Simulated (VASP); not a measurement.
# GeS: GW quasiparticle gap

Wanted: how far GW moves the Kohn-Sham levels of GeS. The cell has space group Pnma. The start is a cell from a database of measured crystal structures.

Program: VASP 6.6.1. Level of theory: LDA; plane waves and PAW (Ge_d, S), in the first sound run; inputs show where later runs differ. Results are calculated unless marked as measured.

This is a report of a sequence of runs, with most program output left out.

**1. Starting point**

It takes space group Pnma (No. 62, orthorhombic). The conventional cell has a = 10.481 Å, b = 3.646 Å, c = 4.299 Å, α = 90.00°, β = 90.00°, γ = 90.00°. Nearest to Ge lie 3 S at 2.44 to 2.45 Å. Nearest to S lie 3 Ge at 2.44 to 2.45 Å. Farther neighbours and most contacts between anions are not listed.

**2. Relaxation**

The atoms are relaxed first inside the given cell, which is kept (ISIF = 2), since band edges depend on the positions.

Contents of INCAR:

```
SYSTEM = GeS
PREC = Accurate
ENCUT = 410
EDIFF = 1E-06
NELM = 100
ISMEAR = 0
SIGMA = 0.05
LREAL = .FALSE.
ALGO = Normal
GGA = CA
NBANDS = 49
LWAVE = .FALSE.
LCHARG = .FALSE.
KPAR = 4
IBRION = 2
NSW = 60
ISIF = 2
EDIFFG = -0.01
```

Contents of POSCAR:

```
GeS
1.0
   10.4810000000      0.0000000000      0.0000000000
    0.0000000000      3.6460000000      0.0000000000
    0.0000000000      0.0000000000      4.2990000000
Ge S
4 4
Direct
    0.1221000000      0.2500000000      0.1277000000
    0.3779000000      0.7500000000      0.6277000000
    0.6221000000      0.2500000000      0.3723000000
    0.8779000000      0.7500000000      0.8723000000
    0.8495000000      0.2500000000      0.5023000000
    0.6505000000      0.7500000000      0.0023000000
    0.3495000000      0.2500000000      0.9977000000
    0.1505000000      0.7500000000      0.4977000000
```

Contents of KPOINTS:

```
Automatic mesh
0
Gamma
2 6 5
0 0 0
```

Potentials, in the order of the species: Ge_d and S (PBE family, release 64).

Launch:

```bash
> mpirun -np 8 vasp_std
```

It took 35 s on 8 MPI ranks of AMD EPYC 7R43, shared host; peak memory 1.7 GiB; 4.5 min of CPU time.

The PAW data sets were made with PBE, though LDA sets exist; this is a small mismatch. The run keeps the 8 symmetry operations of its start, so it cannot find a distortion of lower symmetry.

Hardly anything moved in the relaxation; the energy changed by under 0.2 meV an atom.

Numbers from this step:

- free energy (TOTEN): -41.94 eV
- Fermi energy: 4.951 eV
- pressure: -2.474 GPa

At LDA, with these data sets, the largest force is down to 0.0046 eV/Å.

**3. Ground state**

This step: LDA; plane waves and PAW (Ge_d_GW, S_GW) (VASP 6.6.1).

The orbitals come from a self-consistent LDA run with a tight EDIFF and a narrow smearing. KPOINTS_OPT adds the bands along a path, which shows whether the mesh holds the band edges.

Contents of INCAR:

```
SYSTEM = GeS
PREC = Accurate
ENCUT = 400
EDIFF = 1E-08
NELM = 100
ISMEAR = 0
SIGMA = 0.01
LREAL = .FALSE.
ALGO = Normal
GGA = CA
NBANDS = 49
LORBIT = 11
LWAVE = .TRUE.
LCHARG = .FALSE.
KPAR = 2
```

Contents of POSCAR:

```
GeS
1.0
   10.4810000000      0.0000000000      0.0000000000
    0.0000000000      3.6460000000      0.0000000000
    0.0000000000      0.0000000000      4.2990000000
Ge S
4 4
Direct
    0.1224592533      0.2500000000      0.1276896052
    0.3775407467      0.7500000000      0.6276896052
    0.6224592533      0.2500000000      0.3723103948
    0.8775407467      0.7500000000      0.8723103948
    0.8491563107      0.2500000000      0.5020707314
    0.6508436893      0.7500000000      0.0020707314
    0.3491563107      0.2500000000      0.9979292686
    0.1508436893      0.7500000000      0.4979292686
```

Contents of KPOINTS:

```
Automatic mesh
0
Gamma
1 4 4
0 0 0
```

Contents of KPOINTS_OPT:

```
Line mode
8
Line-mode
Reciprocal
  0.00000000   0.00000000   0.00000000 GAMMA
  0.00000000   0.50000000   0.00000000 X

  0.00000000   0.50000000   0.00000000 X
  0.00000000   0.50000000   0.50000000 S

  0.00000000   0.50000000   0.50000000 S
  0.00000000   0.00000000   0.50000000 Y

  0.00000000   0.00000000   0.50000000 Y
  0.00000000   0.00000000   0.00000000 GAMMA

  0.00000000   0.00000000   0.00000000 GAMMA
  0.50000000   0.00000000   0.00000000 Z

  0.50000000   0.00000000   0.00000000 Z
  0.50000000   0.50000000   0.00000000 U

  0.50000000   0.50000000   0.00000000 U
  0.50000000   0.50000000   0.50000000 R

  0.50000000   0.50000000   0.50000000 R
  0.50000000   0.00000000   0.50000000 T

  0.50000000   0.00000000   0.50000000 T
  0.50000000   0.00000000   0.00000000 Z

  0.00000000   0.00000000   0.50000000 Y
  0.50000000   0.00000000   0.50000000 T

  0.50000000   0.50000000   0.00000000 U
  0.00000000   0.50000000   0.00000000 X

  0.00000000   0.50000000   0.50000000 S
  0.50000000   0.50000000   0.50000000 R
```

PAW data sets: Ge_d_GW and S_GW (LDA family, release 64).

Launch:

```bash
> mpirun -np 8 vasp_std
```

Run time: 1.7 min. Hardware: 8 MPI ranks; peak memory 1.2 GiB; 13 min of CPU time.

Numbers from this step:

```yaml
free_energy_toten: -41.27 eV
fermi_energy: 3.769 eV
pressure: -1.858 GPa
least_gap_on_mesh_and_path: 1.001 eV
least_direct_gap_on_mesh_and_path: 1.001 eV
```

The highest empty bands on the path are converged less tightly, to about 0.1 eV. The electronic bands at the labelled points (eV, zero at the valence-band top; v1 is the highest filled band, c1 the lowest empty one):

```tsv
point	v4	v3	v2	v1	c1	c2	c3	c4
Γ	-1.63	-0.88	-0.82	0.00	1.00	2.48	2.66	2.93
0.43 of the way	-1.89	-0.77	-0.44	-0.41	1.35	1.74	2.47	3.07
X	-1.48	-1.48	-1.13	-1.13	1.45	1.45	1.48	1.48
0.57 of the way	-2.22	-2.22	-0.97	-0.97	1.85	1.85	3.31	3.31
S	-2.20	-2.20	-1.38	-1.38	3.06	3.06	3.27	3.27
0.43 of the way	-1.82	-1.82	-0.80	-0.80	2.09	2.09	3.72	3.72
Y	-0.99	-0.99	-0.24	-0.24	1.62	1.62	2.51	2.51
0.43 of the way	-1.68	-0.79	-0.34	-0.03	1.56	1.59	2.16	2.63
Γ	-1.63	-0.88	-0.82	0.00	1.00	2.48	2.66	2.93
0.43 of the way	-1.68	-1.35	-0.70	-0.06	1.53	2.38	2.53	2.87
Z	-1.88	-1.88	-0.35	-0.35	2.30	2.30	2.53	2.53
0.43 of the way	-1.78	-1.78	-0.36	-0.36	1.98	1.98	3.04	3.04
U	-1.52	-1.52	-1.52	-1.52	1.73	1.73	1.73	1.73
0.43 of the way	-1.53	-1.53	-1.53	-1.53	2.34	2.34	2.34	2.34
R	-1.44	-1.44	-1.44	-1.44	2.75	2.75	2.75	2.75
0.43 of the way	-1.64	-1.64	-1.29	-1.29	2.88	2.88	3.63	3.63
T	-0.76	-0.76	-0.27	-0.27	1.61	1.61	2.35	2.35
0.43 of the way	-1.24	-1.24	-0.48	-0.48	1.99	1.99	2.57	2.57
Z	-1.88	-1.88	-0.35	-0.35	2.30	2.30	2.53	2.53
jump to Y	-0.99	-0.99	-0.24	-0.24	1.62	1.62	2.51	2.51
0.57 of the way	-0.82	-0.82	-0.26	-0.26	1.60	1.60	2.40	2.40
T	-0.76	-0.76	-0.27	-0.27	1.61	1.61	2.35	2.35
jump to U	-1.52	-1.52	-1.52	-1.52	1.73	1.73	1.73	1.73
0.57 of the way	-1.51	-1.51	-1.28	-1.28	1.54	1.54	1.58	1.58
X	-1.48	-1.48	-1.13	-1.13	1.45	1.45	1.48	1.48
jump to S	-2.20	-2.20	-1.38	-1.38	3.06	3.06	3.27	3.27
```

Of the projections kept (Ge, S), the largest for each band there; the rest of the weight can lie on other orbitals:

```tsv
point	v4	v3	v2	v1	c1	c2	c3	c4
Γ	S 0.82	S 0.61	S 0.72	S 0.66	Ge 0.78	Ge 0.55	Ge 0.55	Ge 0.66
X	Ge 0.58	Ge 0.58	S 0.53	S 0.53	Ge 0.58	Ge 0.58	Ge 0.59	Ge 0.59
S	S 0.52	S 0.52	S 0.67	S 0.67	Ge 0.61	Ge 0.61	S 0.54	S 0.54
Y	S 0.57	S 0.57	Ge 0.50	Ge 0.50	Ge 0.64	Ge 0.64	Ge 0.55	Ge 0.55
Γ	S 0.82	S 0.61	S 0.72	S 0.66	Ge 0.78	Ge 0.55	Ge 0.55	Ge 0.66
Z	S 0.80	S 0.80	S 0.71	S 0.71	Ge 0.63	Ge 0.63	Ge 0.56	Ge 0.56
```

The cell has a gap of 1.00 eV on mesh and path. Spin-orbit coupling is left out, which can shift or reorder these edges. Forces of up to 0.16 eV/Å remain in these settings.

**4. Empty bands**

The next step needs empty bands that the ground-state run didn't converge, so the Hamiltonian is diagonalised exactly for NBANDS bands, in a single step. LOPTICS writes the k-derivatives of the orbitals (WAVEDER), which give the long-wavelength limit of the screening.

Contents of INCAR:

```
SYSTEM = GeS
PREC = Accurate
ENCUT = 400
ISMEAR = 0
SIGMA = 0.01
LREAL = .FALSE.
GGA = CA
NBANDS = 496
ALGO = Exact
NELM = 1
LWAVE = .TRUE.
LCHARG = .FALSE.
LOPTICS = .TRUE.
NEDOS = 1000
CSHIFT = 0.1
```

POSCAR is that of step 3.

KPOINTS is that of step 3.

Launch:

```bash
> mpirun -np 8 vasp_std
```

Wall time 2.2 min (8 MPI ranks); peak memory 3.3 GiB; 17 min of CPU time.

The gap is read at the computed k points alone, so it is an upper bound if they miss the band edges.

A gap read on the k-mesh alone can miss the band edges.

This step gave:

| Item | Value |
| --- | --- |
| gap on the k-mesh | 1.001 eV |
| least direct gap on the k-mesh | 1.001 eV |

WAVECAR now holds 496 bands for 80 electrons. Its independent-particle dielectric tensor has xx, yy, zz = 30.1, 14.7, 14.0 on this mesh, which isn't tested for convergence in mesh or bands and lacks local fields. A value this large is set by the few k points at the smallest gap, and it enters the screening of any GW step.

**5. evGW0**

This step: evGW0 on LDA; plane waves and PAW (Ge_d_GW, S_GW) (VASP 6.6.1).

The lowest NBANDSGW levels in G are updated for four passes while W stays fixed, so the result depends less on the starting levels.

Contents of INCAR:

```
SYSTEM = GeS
PREC = Accurate
ENCUT = 400
ISMEAR = 0
SIGMA = 0.01
LREAL = .FALSE.
GGA = CA
NBANDS = 496
ALGO = EVGW0
NELMGW = 4
ENCUTGW = 120
NOMEGA = 48
PRECFOCK = Fast
NBANDSGW = 48
LWAVE = .FALSE.
LCHARG = .FALSE.
```

POSCAR is that of step 4.

KPOINTS is that of step 4.

Launch:

```bash
> mpirun -np 8 vasp_std
```

It took 27 min on 8 MPI ranks; peak memory 3.6 GiB.

This step gave:

```yaml
quasiparticle_gap_on_the_mesh: 1.595 eV
smallest_direct_quasiparticle_gap_on_the_mesh: 1.595 eV
gap_of_the_starting_orbitals_on_the_mesh: 1.001 eV
```

QP gap by iteration, by row:

```tsv
iteration	gap (eV)	direct gap (eV)
1	1.509	1.509
2	1.583	1.583
3	1.594	1.594
4	1.595	1.595
```

GW takes the gap from 1.001 to 1.595 eV. Spin-orbit coupling is left out. The value holds for 496 bands, ENCUTGW = 120 eV and this mesh, and isn't shown to be converged in them.

**6. evGW**

This step: evGW on LDA; plane waves and PAW (Ge_d_GW, S_GW) (VASP 6.6.1).

The levels are updated in both G and W; wider gaps weaken the screening and open the gap further.

INCAR: that of step 5 with these lines changed.

```diff
@@ -8,3 +8,3 @@
 NBANDS = 496
-ALGO = EVGW0
+ALGO = EVGW
 NELMGW = 4
```

POSCAR is that of step 5.

KPOINTS is that of step 5.

Launch:

```bash
> mpirun -np 8 vasp_std
```

The job ended after 23 min (8 MPI ranks; peak memory 3.6 GiB; 3 h of CPU time).

Numbers from this step:

* quasiparticle gap on the mesh: 1.662 eV
* smallest direct quasiparticle gap on the mesh: 1.662 eV

QP gap by iteration, by row:

```tsv
iteration	gap (eV)	direct gap (eV)
1	1.509	1.509
2	1.627	1.627
3	1.655	1.655
4	1.662	1.662
```

GW takes the gap from 1.001 to 1.662 eV. That is +67 meV against evGW0 on LDA. The last pass still moved it by +7 meV. Spin-orbit coupling is left out. The value holds for 496 bands, ENCUTGW = 120 eV and this mesh, and isn't shown to be converged in them.

**7. Summary**

This step: GW series: evGW0 on LDA, evGW on LDA; plane waves and PAW (VASP 6.6.1).

This step runs nothing: it gathers the runs above.

Cost is wall time times ranks on a shared host, with the step that makes the empty bands. GW runs:

```tsv
level	bands	ENCUTGW (eV)	NOMEGA	k mesh	starting gap (eV)	quasiparticle gap (eV)	direct gap (eV)	cost (core minutes)
evGW0 on LDA	496	120	48	1x4x4	1.001	1.595	1.595	229.9
evGW on LDA	496	120	48	1x4x4	1.001	1.662	1.662	199.2
```

**8. What came out**

| Item | Value |
| --- | --- |
| evGW0 on LDA, 496 bands, ENCUTGW 120 eV, NOMEGA 48, mesh 1×4×4 | 1.001 → 1.595 eV |
| evGW on LDA, 496 bands, ENCUTGW 120 eV, NOMEGA 48, mesh 1×4×4 | 1.001 → 1.662 eV |

What this shows: evGW0 gives a quasiparticle gap of 1.595 eV on the mesh, 0.59 eV over the LDA gap on the same mesh. On mesh and path the starting valence top lies at Γ and the conduction bottom at Γ, so the starting gap is direct. Both points lie on the GW mesh. Over the final values of the levels run here the gap spans 1.60 to 1.66 eV. In evGW0 the first pass, which is the one-shot result, gives 1.509 eV and pass 4 gives 1.595 eV; the last pass changed the gap by +2 meV, so the loop is converged. In evGW the first pass, which is the one-shot result, gives 1.509 eV and pass 4 gives 1.662 eV; the last pass changed the gap by +7 meV, so the loop is converged. Bands, response cutoff and mesh weren't tested for convergence. On a mesh this coarse the value is a test of cost more than a converged gap. The orbitals give an independent-particle dielectric component as large as 30 on this mesh, so the screening is unlikely to be converged. In Ge_d_GW the d shell is in the valence without all the semicore s and p states of the same shell; those stay frozen in the core, and how far that moves the GW gap wasn't tested here. Spin-orbit coupling is left out; with Ge in the cell it can split or shift band edges, by an amount that depends on which atoms form them and isn't tested here. The atoms were relaxed with other settings, and carry forces of up to 0.16 eV/Å in the first static run, at LDA. Not tabulated here, as repeats of values shown or as unfit to read for their mesh, reference level or band range: gaps (relaxation); eps2 curves (empty bands); eps1 curves and static values (empty bands).

**A fault in the set-up: too few frequencies**

The frequency grid of the run of step 5 drew no warning, which doesn't mean that it is fine enough. NOMEGA = 48 has to cover frequencies up to 187 eV, and near 10 eV its points are 0.46 eV apart. A coarse grid also brings a wide broadening, because the default CSHIFT goes as OMEGAMAX/NOMEGA, and that shifts the quasiparticle levels.

The rerun takes more frequencies, sets the end of the grid's dense part (OMEGAMAX), and fixes CSHIFT so that grid and broadening can be tested one at a time. After a fresh ground state and empty bands, the GW step runs with these changes:

```diff
-NOMEGA = 48
+NOMEGA = 384
+MAXMEM = 1400
+OMEGAMAX = 30
+CSHIFT = 0.2
```

MAXMEM only caps each rank's memory. Started by `mpirun -np 31 vasp_std`, it gives these band edges in OUTCAR:

```text
 k-point   1 :       0.0000    0.0000    0.0000
  band No. old QP-enery  QP-energies   sigma(KS)   T+V_ion+V_H  V^pw_x(r,r')   Z            occupation Imag(sigma)
    ...
     40       3.5590       3.5586     -13.2141      16.7725     -14.5683       0.7445       2.0000       0.0227
     41       5.1214       5.1226     -10.4160      15.5390      -6.3931       0.7641       0.0000      -0.0490
```

All runs of the test:

| run | NOMEGA | OMEGAMAX (eV) | CSHIFT (eV) | spacing near 10 eV (eV) | gap (eV) | wall time |
| --- | --- | --- | --- | --- | --- | --- |
| first run | 48 | default | default | 0.46 | 1.595 | 27 min |
| the same again | 48 | default | default | 0.46 | 1.597 | 10 min |
| test | 192 | 30 | 0.4 | 0.30 | 1.585 | 17 min |
| test | 192 | 30 | 0.2 | 0.30 | 1.564 | 18 min |
| rerun | 384 | 30 | 0.2 | 0.15 | 1.564 | 28 min |

Doubling the grid from 192 to 384 points moves the gap by under 1 meV. Halving the broadening from 0.4 to 0.2 eV moves it by 22 meV. The rerun is thus converged in the frequency integration to about 0.02 eV. Differences are taken before rounding. The first run was on 8 MPI ranks of AMD EPYC 7R43 (Zen 3), shared host. The new runs used another build of VASP 6.6.1, on 31 MPI ranks of AMD EPYC (Zen 4) in a virtual machine, shared host.

These two GW runs were repeated in this way:

| run | first gap (eV) | rerun (eV) | change (eV) | NOMEGA | last doubling (eV) | wall time, on various hosts |
| --- | --- | --- | --- | --- | --- | --- |
| evGW0 on LDA (step 5) | 1.595 | 1.564 | -0.031 | 48 → 384 | 0.000 | 27 min (8 ranks) → 28 min (31 ranks) |
| evGW on LDA (step 6) | 1.662 | 1.634 | -0.029 | 48 → 384 | -0.001 | 23 min (8 ranks) → 23 min (8 ranks) |

The coarse grids put every gap about 0.03 eV too high. The reruns' values replace them. Differences between these gaps change by up to 0.003 eV. Anything else that rests on VASP's first quasiparticle levels still carries the first grid's error. Convergence in the bands, the response cutoff and the k mesh is a separate matter, which this test doesn't settle.

[Lines on the potential files, build, host, timing and source positions are cut from VASP's logs without a mark.]

[Logs are printed without paths, hosts, clocks, repeated set-up lines and the standing remarks that a program may print on its own settings, such as how far it seeks lower states.]

[Hosts, paths, dates, database ids (printed as entryN), source tags and the programs' standing remarks are cut or masked in the printed files.]

[Pressures printed for these runs are not shown converged in the cutoff: they can be off by several GPa and have the wrong sign.]

[In band tables of VASP the shares of atoms and orbitals are scaled to a sum of 1 inside the atoms' spheres.]
